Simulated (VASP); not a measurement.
# ZrS2 (P-3m1) in VASP: G0W0 quasiparticle levels with HSE06

Aim: the G0W0 quasiparticle levels of ZrS2 with HSE06.

Everything below comes from runs of VASP 6.6.1. Logs are shortened: lines on timing, memory, paths and dates and some standing lists are left out, and cuts for length are marked.

### 1 The cell of the first run

The structure is trigonal, space group P-3m1 (No. 164). Conventional cell: a = 3.674 Å, b = 3.674 Å, c = 5.857 Å, α = 90.00°, β = 90.00°, γ = 120.00°. Zr (site symmetry -3m) has 6 S at 2.57 Å within 3.4 Å. Within 3.4 Å of S (site symmetry 3m) lie 3 Zr at 2.57 Å.

### 2 G0W0 quasiparticle levels, HSE06

Contents of POSCAR:

```
ZrS2
1.0
    3.6743990828      0.0000000000      0.0000000000
   -1.8371995414      3.1821229494      0.0000000000
    0.0000000000      0.0000000000      5.8568562426
Zr S
1 2
Direct
    0.0000000000      0.0000000000      0.0000000000
    0.3333333333      0.6666666667      0.2462324613
    0.6666666667      0.3333333333      0.7537675387
```

Contents of INCAR.step1:

```
PREC = Accurate ; ENCUT = 500
EDIFF = 1E-5 ; ISMEAR = 0
SIGMA = 0.02 ; LREAL = F
LASPH = T ; NELM = 100
ALGO = Normal ; ISIF = 2
LWAVE = T ; LCHARG = F
GGA = PE
```

Contents of INCAR.step2:

```
PREC = Accurate ; ENCUT = 500
EDIFF = 1E-8 ; ISMEAR = 0
SIGMA = 0.01 ; LREAL = F
LASPH = T ; NELM = 100
ALGO = Normal ; LWAVE = T
LCHARG = F ; GGA = PE
LHFCALC = T ; HFSCREEN = 0.2
PRECFOCK = Fast ; ISTART = 1
```

Contents of INCAR.step3:

```
PREC = Accurate ; ENCUT = 500
EDIFF = 1E-8 ; ISMEAR = 0
SIGMA = 0.01 ; LREAL = F
LASPH = T ; NELM = 1
ALGO = Exact ; LWAVE = T
LCHARG = F ; GGA = PE
LHFCALC = T ; HFSCREEN = 0.2
PRECFOCK = Fast ; ISTART = 1
NBANDS = 42 ; LOPTICS = T
```

Contents of INCAR.step4:

```
PREC = Accurate ; ENCUT = 500
EDIFF = 1E-8 ; ISMEAR = 0
SIGMA = 0.01 ; LREAL = F
LASPH = T ; ALGO = EVGW0
LWAVE = F ; LCHARG = F
GGA = PE ; LHFCALC = T
HFSCREEN = 0.2 ; PRECFOCK = Fast
ISTART = 1 ; NELMGW = 1
NBANDS = 42 ; ENCUTGW = 100.0
NOMEGA = 48 ; NBANDSGW = 20
```

Contents of KPOINTS:

```
regular mesh
0
Gamma
  6 6 2
```

Potentials or basis: VASP PAW PBE potentials, release 64 (Zr_sv_GW, S_GW).

On the command line:

```sh
> cat potpaw_PBE.64/Zr_sv_GW/POTCAR potpaw_PBE.64/S_GW/POTCAR > POTCAR
> cp INCAR.step1 INCAR
> mpirun -np 1 vasp_std > vasp.out
> cp INCAR.step2 INCAR
> mpirun -np 1 vasp_std > vasp.out
> cp INCAR.step3 INCAR
> mpirun -np 1 vasp_std > vasp.out
> cp INCAR.step4 INCAR
> mpirun -np 1 vasp_std > vasp.out
```

OUTCAR:

```text
PREC = Accurate
   ENCUT = 500
   EDIFF = 1E-8
   ISMEAR = 0
   LREAL = F
   LASPH = T
   GGA = PE
   LHFCALC = T
   HFSCREEN = 0.2
   PRECFOCK = Fast
   ISTART = 1
   NELMGW = 1
   ENCUTGW = 100.0

 ion  position               nearest neighbor table
   1  0.000  0.000  0.000-
   2  0.333  0.667  0.246-
   3  0.667  0.333  0.754-

  LATTYP: Found a hexagonal cell.
 ALAT       =     3.6743990828
 C/A-ratio  =     1.5939630156

  Lattice vectors:

 A1 = (   3.6743990828,   0.0000000000,   0.0000000000)
 A2 = (  -1.8371995414,   3.1821229494,   0.0000000000)
 A3 = (   0.0000000000,   0.0000000000,   5.8568562426)

Analysis of symmetry for initial positions (statically):
=====================================================================
 Subroutine PRICEL returns:
 Original cell was already a primitive cell.

 Routine SETGRP: Setting up the symmetry group for a
 hexagonal supercell.

 Subroutine GETGRP returns: Found 12 space group operations
 (whereof 12 operations were pure point group operations)
 out of a pool of 24 trial point group operations.

The static configuration has the point symmetry D_3d.

Analysis of symmetry for dynamics (positions and initial velocities):
=====================================================================
 Subroutine PRICEL returns:
 Original cell was already a primitive cell.

 Routine SETGRP: Setting up the symmetry group for a
 hexagonal supercell.

 Subroutine GETGRP returns: Found 12 space group operations
 (whereof 12 operations were pure point group operations)
 out of a pool of 24 trial point group operations.

The dynamic configuration has the point symmetry D_3d.

 Subroutine INISYM returns: Found 12 space group operations
 (whereof 12 operations are pure point group operations),
 and found     1 'primitive' translations

----------------------------------------------------------------------------------------

                                     Primitive cell

  volume of cell :      68.4806

  direct lattice vectors                    reciprocal lattice vectors
[... 44 lines left out ...]
 Following reciprocal coordinates:
            Coordinates               Weight
  0.000000  0.000000  0.000000      1.000000
  0.166667  0.000000  0.000000      6.000000
  0.333333  0.000000  0.000000      6.000000
  0.500000 -0.000000  0.000000      3.000000
  0.166667  0.166667  0.000000      6.000000
  0.333333  0.166667  0.000000     12.000000
  0.333333  0.333333  0.000000      2.000000
  0.000000  0.000000  0.500000      1.000000
  0.166667  0.000000  0.500000      6.000000
  0.333333  0.000000  0.500000      6.000000
  0.500000 -0.000000  0.500000      3.000000
  0.166667  0.166667  0.500000      6.000000
  0.333333  0.166667  0.500000     12.000000
  0.333333  0.333333  0.500000      2.000000
   k-points           NKPTS =     14   k-points in BZ     NKDIM =     72   number of bands    NBANDS=     42
   number of dos      NEDOS =    301   number of ions     NIONS =      3
   total plane-waves  NPLWV =  37632
   dimension x,y,z NGX =    28 NGY =   28 NGZ =   48
   dimension x,y,z NGXF=    56 NGYF=   56 NGZF=   96
   ions per type =               1   2
   NGX,Y,Z   is equivalent  to a cutoff of  12.67, 12.67, 13.62 a.u.
   NGXF,Y,Z  is equivalent  to a cutoff of  25.34, 25.34, 27.25 a.u.
 SYSTEM =  unknown system
   PREC   = accura    normal or accurate (medium, high low for compatibility)
   ISTART =      1    job   : 0-new  1-cont  2-samecut
   ICHARG =      0    charge: 1-file 2-atom 10-const
   ISPIN  =      1    spin polarized calculation?
   LNONCOLLINEAR =      F non collinear calculations
   LSORBIT =      F    spin-orbit coupling
   LASPH  =      T    aspherical Exc in radial PAW
   ENCUT  =  500.0 eV  36.75 Ry    6.06 a.u.   6.70  6.70 10.68*2*pi/ulx,y,z
   NELM   =     60;   NELMIN=  2; NELMDL=  0     # of ELM steps
   EDIFF  = 0.1E-07   stopping-criterion for ELM
   LREAL  =      F    real-space projection
   EDIFFG = 0.1E-06   stopping-criterion for IOM
   NSW    =      0    number of steps for IOM
   IBRION =     -1    ionic relax: 0-MD 1-quasi-New 2-CG
   NFREE  =      0    steps in history (QN), initial steepest desc. (CG)
   ISIF   =      0    stress and relaxation
   ISYM   =      3    0-nonsym 1-usesym 2-fastsym
   POTIM  = 0.5000    time-step for ionic-motion
   TEBEG  =    0.0;   TEEND  =   0.0 temperature during run
   PSTRESS=    0.0 pullay stress
   NELECT =      24.0000    total number of electrons
   NUPDOWN=      -1.0000    fix difference up-down
   EMIN   =  10.00;   EMAX   =-10.00  energy-range for DOS
   EFERMI =   0.00;   METHOD = LEGACY
   ISMEAR =     0;   SIGMA  =   0.01  broadening in eV -4-tet -1-fermi 0-gaus
   EFERMI_NEDOS =   21; number of points for ismear=-14 and -15
   IALGO  =     38    algorithm
   IMIX   =      1    mixing-type and parameters
     AMIX     =   0.40;   BMIX     =  1.00
     AMIX_MAG =   1.60;   BMIX_MAG =  1.00
  volume/ion in A,a.u.               =      22.83       154.04
  Fermi-wavevector in a.u.,A,eV,Ry     =   1.154222  2.181163 18.126064  1.332228
  Thomas-Fermi vector in A             =   2.290860
   LORBIT       =      0    0 simple, 1 ext, 2 COOP (PROOUT), +10 PAW based schemes
   GGA     = PE    functional components
   LHFCALC =     T    Hartree Fock is set to
   PRECFOCK=fast      Normal, Fast or Accurate (Low or Medium for compatibility)
   ENCUT4O =  -1.0   cutoff for four orbital integrals eV
   NKREDX  =     1    reduce k-point grid by
   NKREDY  =     1    reduce k-point grid by
   NKREDZ  =     1    reduce k-point grid by
   AEXX    =    1.0000 exact exchange contribution
   HFSCREEN=    0.0000 screening length (either q_TF or 0.3 A-1)
   HFSCREENC=   0.2000 screening length for correlation (either q_TF or 0.3 A-1)
   ENCUTFOCK=  -1.0 apply spherical cutoff to Coloumb kernel
   IVDW    =     0    specifies the selected vdW correction
   LEPSILON=     F    determine dielectric tensor
   LRPA    =     F    only Hartree local field effects (RPA)
   LRPAFORCE           =     F    calculate RPA forces
   ENCUTGW             = 100.0    cutoff for response function in eV
   ENCUTGWSOFT         =  80.0    soft cutoff for Coulomb kernel in GW response function in eV
   ENCUTLF             =  -1.0    cutoff for local field effects
   NELMGW              =     1    number of iterations in solving QP/BSE equation
   NELMHF              =     1    number of iterations in the inner HF iteration
   NKREDLFX            =     1    NKREDLFY  =   1   NKREDLFZ  =   1
 non-spin polarized calculation
 Gauss-broadening in eV      SIGMA  =   0.01
  energy-cutoff  :      500.00
  volume of cell :       68.48
 maximum number of plane-waves:      1785
 NGX is ok and might be reduce to    28
  NGX = 16; NGY = 16; NGZ = 28
 maximum number of plane-waves:       162
 NGX is ok and might be reduce to    14

 QP shifts <psi_nk| G(iteration)W_0 |psi_nk>: iteration 1
 for sc-GW calculations column KS-energies equals QP-energies in previous step
 and V_xc(KS)=  KS-energies - (<T + V_ion + V_H > + <T+V_H+V_ion>^1  + <V_x>^1)

 k-point   1 :       0.0000    0.0000    0.0000
  band No.  KS-energies  QP-energies   sigma(KS)   V_xc(KS)     V^pw_x(r,r')   Z            occupation Imag(sigma)

      1     -48.4242     -47.6612     -22.7900     -24.0077     -34.2215       0.6266       2.0000       1.6615
      2     -25.0838     -24.6110     -20.7102     -21.3823     -27.5094       0.7034       2.0000       0.9439
      3     -24.9049     -24.4665     -20.9295     -21.5442     -27.5696       0.7131       2.0000       0.7923
      4     -24.9049     -24.4665     -20.9295     -21.5442     -27.5696       0.7131       2.0000       0.7923
      5     -10.0457      -8.9644     -13.5762     -15.1457     -21.2591       0.6890       2.0000       1.6782
      6      -8.3666      -7.3741     -14.4502     -15.8591     -21.5056       0.7044       2.0000       1.3541
[... 311 lines left out ...]
      6      -8.5943      -7.5693     -14.3848     -15.8559     -21.5429       0.6968       2.0000       1.3811
[... 12 lines left out ...]
     19      13.8227      14.7534      -9.3453     -10.4978      -5.2961       0.8076       0.0000      -0.5025
     20      13.8227      14.7534      -9.3453     -10.4978      -5.2961       0.8076       0.0000      -0.5025
```

Wall time 1.9 h (1 thread of Intel Xeon 6975P-C (Granite Rapids), shared host); peak memory 1.9 GiB.

Results:

```
Quasiparticle gap                                   : 2.27 eV
Least direct quasiparticle gap                      : 3.10 eV
Band gap of the starting levels on the mesh         : 1.70 eV
Least direct gap of the starting levels on the mesh : 2.40 eV
```

Caveat: the k points lie up to 0.54 Å⁻¹ apart; screening cutoff and mesh are small and nothing is extrapolated, so the quasiparticle values aren't converged.

Checking the settings:

The output of the VASP run above holds a warning:

```
Automatic setting of frequency mesh for GW failed. Frequency mesh
properly not suitable for determining QP energies. Consider
increasing number of kpoints.
```

The frequency grid, with NOMEGA = 48 and OMEGAMAX left to VASP, is too coarse for a Kohn–Sham gap of 1.70 eV. By default VASP stretches the grid to reach the deepest valence level, and Zr_sv_GW holds deep semicore states, so few points are left for the transitions near the gap. The warning speaks of k-points, but it appears when OMEGAMAX/NOMEGA is more than about half the Kohn–Sham gap, and a denser frequency grid ends it on the same k mesh.

The run was repeated with these lines in the INCAR, all else as before:

```
NOMEGA = 96
OMEGAMAX = 30
```

The warning no longer appears. A third run, with NOMEGA = 192, tests whether that is enough.

|  | first run | second run | third run |
| --- | --- | --- | --- |
| quasiparticle gap (eV) | 2.27 | 2.15 | 2.13 |
| least direct quasiparticle gap (eV) | 3.10 | 2.98 | 2.96 |

The coarse grid made the gap 0.12 eV wider than the second run's. Refining further moves it by only 0.02 eV, so about 2.13 eV is the value to keep from these settings. The k mesh, the bands and the response cutoff are unchanged, so this says nothing about their convergence.

All runs used VASP 6.6.1, the later ones in a build with local bug fixes that don't change this comparison. The second took 162 min on one core of an Intel Xeon Platinum 8259CL, on a shared host.
